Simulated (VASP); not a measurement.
# SrTiO3 (Pm-3m) in VASP: dielectric tensor with r2SCAN

Aim: the dielectric tensor of SrTiO3 with r2SCAN.

All numbers are computed with VASP 6.6.1; they aren't measurements. Logs are shortened: lines on timing, memory, paths and dates and some standing lists are left out, and cuts for length are marked.

## 1. The cell of the first run

The structure is cubic, space group Pm-3m (No. 221). Conventional cell: a = 3.946 Å, b = 3.946 Å, c = 3.946 Å, α = 90.00°, β = 90.00°, γ = 90.00°. Sr (site symmetry m-3m) has 12 O at 2.79 Å and 8 Ti at 3.42 Å within 3.7 Å. Within 2.6 Å of Ti (site symmetry m-3m) lie 6 O at 1.97 Å. Within 2.6 Å of O (site symmetry 4/mmm) lie 2 Ti at 1.97 Å.

## 2. Dielectric tensor, r2SCAN (strain +1.0%)

Contents of INCAR:

```
SYSTEM = SrTiO3
PREC = Accurate
ENCUT = 520
EDIFF = 1E-8
ISMEAR = 0
SIGMA = 0.01
LREAL = .FALSE.
LASPH = .TRUE.
NELM = 80
ALGO = Normal
ISIF = 2
LWAVE = .FALSE.
LCHARG = .FALSE.
METAGGA = R2SCAN
LMIXTAU = .TRUE.
LCALCEPS = .TRUE.
```

Contents of KPOINTS:

```
Automatic mesh
0
G
  6 6 6
  0 0 0
```

Contents of POSCAR:

```
SrTiO3
1.0
    3.9459200166      0.0000000000      0.0000000000
    0.0000000000      3.9459200166      0.0000000000
    0.0000000000      0.0000000000      3.9459200166
Sr Ti O
1 1 3
Direct
    0.0000000000      0.0000000000      0.0000000000
    0.5000000000      0.5000000000      0.5000000000
    0.5000000000      0.5000000000      0.0000000000
    0.5000000000      0.0000000000      0.5000000000
    0.0000000000      0.5000000000      0.5000000000
```

Potentials or basis: VASP PAW PBE potentials, release 64 (Sr_sv, Ti_sv, O).

The run is started by

```console
$ cat potpaw_PBE.64/Sr_sv/POTCAR potpaw_PBE.64/Ti_sv/POTCAR potpaw_PBE.64/O/POTCAR > POTCAR
$ mpirun -np 1 vasp_std > vasp.out
```

OUTCAR:

```text
SYSTEM = SrTiO3
   PREC = Accurate
   ENCUT = 520
   EDIFF = 1E-8
   ISMEAR = 0
   LREAL = .FALSE.
   LASPH = .TRUE.
   NELM = 80
   ISIF = 2
   METAGGA = R2SCAN

 ion  position               nearest neighbor table
   1  0.000  0.000  0.000-   3 2.79   4 2.79   5 2.79   4 2.79   5 2.79   3 2.79   5 2.79   5 2.79
                             3 2.79   4 2.79   4 2.79   3 2.79   2 3.42   2 3.42   2 3.42   2 3.42
   2  0.500  0.500  0.500-   3 1.97   4 1.97   5 1.97   3 1.97   4 1.97   5 1.97   1 3.42   1 3.42
                             1 3.42   1 3.42   1 3.42   1 3.42   1 3.42   1 3.42
   3  0.500  0.500  0.000-   2 1.97   2 1.97   1 2.79   1 2.79   1 2.79   1 2.79
   4  0.500  0.000  0.500-   2 1.97   2 1.97   1 2.79   1 2.79   1 2.79   1 2.79
   5  0.000  0.500  0.500-   2 1.97   2 1.97   1 2.79   1 2.79   1 2.79   1 2.79

  LATTYP: Found a simple cubic cell.
 ALAT       =     3.9459200166

  Lattice vectors:

 A1 = (   3.9459200166,   0.0000000000,   0.0000000000)
 A2 = (   0.0000000000,   3.9459200166,   0.0000000000)
 A3 = (   0.0000000000,   0.0000000000,   3.9459200166)

Analysis of symmetry for initial positions (statically):
=====================================================================
 Subroutine PRICEL returns:
 Original cell was already a primitive cell.

 Routine SETGRP: Setting up the symmetry group for a
 simple cubic supercell.

 Subroutine GETGRP returns: Found 48 space group operations
 (whereof 48 operations were pure point group operations)
 out of a pool of 48 trial point group operations.

The static configuration has the point symmetry O_h .

Analysis of symmetry for dynamics (positions and initial velocities):
=====================================================================
 Subroutine PRICEL returns:
 Original cell was already a primitive cell.

 Routine SETGRP: Setting up the symmetry group for a
 simple cubic supercell.

 Subroutine GETGRP returns: Found 48 space group operations
 (whereof 48 operations were pure point group operations)
 out of a pool of 48 trial point group operations.

The dynamic configuration has the point symmetry O_h .

 Subroutine INISYM returns: Found 48 space group operations
 (whereof 48 operations are pure point group operations),
 and found     1 'primitive' translations

----------------------------------------------------------------------------------------

                                     Primitive cell

  volume of cell :      61.4391
[... 152 lines left out ...]
  band No.  band energies     occupation
      1     -55.2203      2.00000
      2     -30.3960      2.00000
      3     -30.3960      2.00000
      4     -30.3960      2.00000
      5     -30.3726      2.00000
      6     -14.7085      2.00000
[... 637 lines left out ...]
     23   10000.0000      0.00000
     24   10000.0000      0.00000

 [... further k-points ...]

------------------------ aborting loop because EDIFF is reached ----------------------------------------

            Ionic dipole moment: p[ion]=(   -47.35104   -47.35104   -47.35104 ) |e| Angst

 Total electronic dipole moment: p[elc]=(    -0.00000    -0.00000     0.01574 ) |e| Angst

 MACROSCOPIC STATIC DIELECTRIC TENSOR (including local field effects)
 ------------------------------------------------------
           5.635788     0.000000    -0.000000
           0.000000     5.635788     0.000000
          -0.000000    -0.000000     5.635788
 ------------------------------------------------------

 PIEZOELECTRIC TENSOR (including local field effects) (e Angst)
          XX          YY          ZZ          XY          YZ          ZX
  --------------------------------------------------------------------------------
  x     0.00000     0.00000     0.00000     0.00000     0.00000     0.00000
  y     0.00000     0.00000     0.00000     0.00000     0.00000     0.00000
  z     0.00000     0.00000     0.00000     0.00000     0.00000     0.00000

 PIEZOELECTRIC TENSOR (including local field effects) (C/m^2)
          XX          YY          ZZ          XY          YZ          ZX
  --------------------------------------------------------------------------------
  x     0.00000     0.00000     0.00000     0.00000     0.00000     0.00000
  y     0.00000     0.00000     0.00000     0.00000     0.00000     0.00000
  z     0.00000     0.00000     0.00000     0.00000     0.00000     0.00000

 BORN EFFECTIVE CHARGES (including local field effects) (in |e|, cummulative output)
 ---------------------------------------------------------------------------------
 ion    1
    1     2.49460     0.00000     0.00000
    2     0.00000     2.49460     0.00000
    3     0.00000     0.00000     2.49460
 ion    2
    1     7.10817     0.00000    -0.00000
    2    -0.00000     7.10817    -0.00000
    3    -0.00000    -0.00000     7.10817
 ion    3
    1    -1.96720    -0.00000    -0.00000
    2    -0.00000    -1.96720    -0.00000
    3     0.00000    -0.00000    -5.66838
 ion    4
    1    -1.96720    -0.00000    -0.00000
    2     0.00000    -5.66838     0.00000
    3    -0.00000     0.00000    -1.96720
 ion    5
    1    -5.66838     0.00000    -0.00000
    2    -0.00000    -1.96720    -0.00000
    3    -0.00000    -0.00000    -1.96720

  FORCE on cell =-STRESS in cart. coord.  units (eV):
  Direction    XX          YY          ZZ          XY          YZ          ZX
  --------------------------------------------------------------------------------------
  -------------------------------------------------------------------------------------
  Total       -1.7066935     -1.7066935     -1.7066935     -0.0000000     -0.0000000      0.0000000
  in kB      -44.5062784    -44.5062784    -44.5062784     -0.0000000     -0.0000000      0.0000000
  external PRESSURE =     -44.5062784 kB  Pullay stress =       0.0000000 kB

 VOLUME and BASIS-vectors are now :
 -----------------------------------------------------------------------------
  energy-cutoff  :      520.00
  volume of cell :       61.44
      direct lattice vectors                 reciprocal lattice vectors
     3.945920017  0.000000000  0.000000000     0.253426323  0.000000000  0.000000000
     0.000000000  3.945920017  0.000000000     0.000000000  0.253426323  0.000000000
     0.000000000  0.000000000  3.945920017     0.000000000  0.000000000  0.253426323

 POSITION                                       TOTAL-FORCE (eV/Angst)
 -----------------------------------------------------------------------------------
      0.00000      0.00000      0.00000         0.000000      0.000000      0.000000
      1.97296      1.97296      1.97296         0.000000      0.000000      0.000000
      1.97296      1.97296      0.00000         0.000000      0.000000      0.000000
      1.97296      0.00000      1.97296         0.000000      0.000000      0.000000
      0.00000      1.97296      1.97296         0.000000      0.000000      0.000000
 -----------------------------------------------------------------------------------
    total drift:                                0.000000      0.000000     -0.000000

  FREE ENERGIE OF THE ION-ELECTRON SYSTEM (eV)
  ---------------------------------------------------
  free  energy   TOTEN  =       -63.3108934504 eV

  energy  without entropy=      -63.3108934504  energy(sigma->0) =      -63.31089345
```

OSZICAR:

```text
N       E                     dE             d eps       ncg     rms          rms(c)
DAV:   1     0.440933385465E+03    0.44093E+03   -0.22565E+04   960   0.190E+03
[... 13 lines left out ...]
DMP:  14    -0.633108932902E+02   -0.10407E-06   -0.73359E-07   960   0.680E-07   0.222E-06
DMP:  15    -0.633108933542E+02   -0.63933E-07   -0.44974E-07   960   0.414E-07   0.137E-06
DMP:  16    -0.633108933934E+02   -0.39267E-07   -0.28095E-07   960   0.261E-07   0.849E-07
DMP:  17    -0.633108934182E+02   -0.24796E-07   -0.17902E-07   960   0.169E-07   0.536E-07
DMP:  18    -0.633108934339E+02   -0.15638E-07   -0.11558E-07   960   0.112E-07   0.341E-07
DMP:  19    -0.633108934440E+02   -0.10136E-07   -0.76481E-08   960   0.792E-08   0.216E-07
DMP:  20    -0.633108934504E+02   -0.64083E-08   -0.52943E-08   960   0.625E-08   0.135E-07
   1 F= -.63310893E+02 E0= -.63310893E+02  d E =-.151480-162
```

Wall time 78 min (1 thread of Intel Xeon 8259CL, shared host); peak memory 0.39 GiB.

What came out:

```
Band gap on the k mesh                  : 2.21 eV (least direct gap 2.60 eV)
Electronic dielectric tensor (diagonal) : 5.64
Born charges (mean of the diagonal)     : Sr +2.49; Ti +7.11; O -3.20 e
```

Electronic dielectric tensor:
```
5.64 0.00 0.00
0.00 5.64 0.00
0.00 0.00 5.64
```

Born effective charge tensors (e):
atom 1, Sr
```
2.49 0.00 0.00
0.00 2.49 0.00
0.00 0.00 2.49
```
atom 2, Ti
```
7.11 0.00 0.00
0.00 7.11 0.00
0.00 0.00 7.11
```
atom 3, O
```
-1.97  0.00  0.00
 0.00 -1.97  0.00
 0.00  0.00 -5.67
```
atom 4, O
```
-1.97  0.00  0.00
 0.00 -5.67  0.00
 0.00  0.00 -1.97
```
atom 5, O
```
-5.67  0.00  0.00
 0.00 -1.97  0.00
 0.00  0.00 -1.97
```

Dipole moments of the cell (e·Å, modulo the quantum; the electronic one includes what the last applied field induces): ionic -47.351, -47.351, -47.351; electronic 0.000, 0.000, 0.016

Caveat: the cell differs from its parent crystal (strain +1.0%); the PAW data sets were made with another functional, which shifts forces and pressure a little.

A second look at the settings:

The output of the VASP run above holds a warning:

```
One or more components of EFIELD_PEAD are too large for comfort. In
all probability, you are too near to the onset of Zener tunneling.
Possible SOLUTIONS:
) Choose a smaller electric field.
) Use a less dense grid of k-points.
```

The finite field is too strong for this gap and k mesh. Near the onset of Zener tunnelling the polarised state is no longer stable, and the response needn't be linear. A weaker field also needs a tight EDIFF, as the signal shrinks with it.

The run was repeated with this line in the INCAR, and nothing else changed:

```
EFIELD_PEAD = 0.002 0.002 0.002
```

The warning no longer appears.

|  | first run | second run |
| --- | --- | --- |
| electronic dielectric constant, mean of the diagonal | 5.64 | 5.55 |
| largest Born charge in size, mean of the diagonal (e) | 7.11 | 6.93 |

With the change the largest Born charge falls by 0.18 e and the dielectric constant falls by 0.09 (1.6 %). The weaker field's signal is nearer the noise of the electronic convergence, so the difference is a guide to the uncertainty rather than a correction.

Both runs used VASP 6.6.1, the later one in a build with local bug fixes that don't change this comparison. The second took 33 min on one core of an Intel Xeon Platinum 8375C, on a shared host.
